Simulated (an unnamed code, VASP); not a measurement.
**Nb2Te: VASP beside the unnamed code**

```
Nb Te
1.0
     0.00000    3.37274    3.37274
     3.37274    0.00000    3.37274
     3.37274    3.37274    0.00000
Nb Te
2 1
Direct
  0.25000 0.25000 0.25000
  0.75000 0.75000 0.75000
  0.00000 0.00000 0.00000
```

Alike in both runs: task relaxation of cell and atoms; functional PBE; k mesh 4 × 4 × 4; occupations gaussian, width 0.1 eV; no spin polarisation.

```csv
,VASP,unnamed code
version,VASP 6.6.1,unnamed code
potentials or method,"VASP PAW PBE potentials, release 64 (Nb_sv, Te)","scalar-relativistic, plane waves, PAW"
plane-wave cutoff (eV),500,420
valence electrons in the cell,32,42
```

|  | VASP | unnamed code | unnamed code less VASP |
| --- | --- | --- | --- |
| gap on the k mesh at the Fermi level, each at its own relaxed structure (eV) | none | none | - |
| relaxed volume (Å³/atom) | 22.21 | 22.28 | +0.067 |
| relaxed length of the cell vector where the two differ most in proportion (Å) | 4.551 | 4.555 | +0.0046 |

A gap of «none» marks a metal or a gap that the smearing closes. VASP's potentials hold 32 valence electrons a cell and the unnamed code's 42, so a difference there can come from the potentials and not from the codes.

The k mesh is coarse, so the values compare programs but aren't converged. Spin-orbit coupling is off throughout. Noted on VASP's run: the highest band isn't always empty, so the run may have too few bands.

Time and hardware:

- unnamed code: 6.2 s of wall time on 1 thread of an Intel Xeon at 2.7 GHz, started by `dft run input.yaml --threads 1 --pin off --max-ram 2560MiB --backend cpu --events-out ev --progress --plain --runs-dir out`.

Each time is that of a single run on a shared host, so it is rough. The unnamed code's time covers its whole relaxation, of 4 steps. The unnamed code was a development build. These times show the scale of the cost.

Checking the settings:

The output of the VASP run above holds a warning:

```
Your highest band is occupied at some k-points! Unless you are
performing a calculation for an insulator or semiconductor, without
unoccupied bands, you have included TOO FEW BANDS!! Please increase
the parameter NBANDS in file INCAR to ensure that the highest band
is unoccupied at all k-points. It is always recommended to include
a few unoccupied bands to accelerate the convergence of
molecular-dynamics runs (even for insulators or semiconductors),
since the presence of unoccupied bands improves wavefunction
prediction and helps to suppress 'band-crossings'.
```

With 20 bands the highest one wasn't always empty. A run without an empty band can't tell whether further states should be occupied, and if they should, its results are off.

The run was repeated with this line in the INCAR, and nothing else changed:

```
NBANDS = 28
```

The warning no longer appears.

|  | first run | second run |
| --- | --- | --- |
| relaxed volume per atom (Å³) | 22.21 | 22.21 |
| relaxed length of the first cell vector (Å) | 4.551 | 4.551 |

Here the values hardly move, which could only be known by checking.

Both runs used VASP 6.6.1, the later one in a build with local bug fixes.
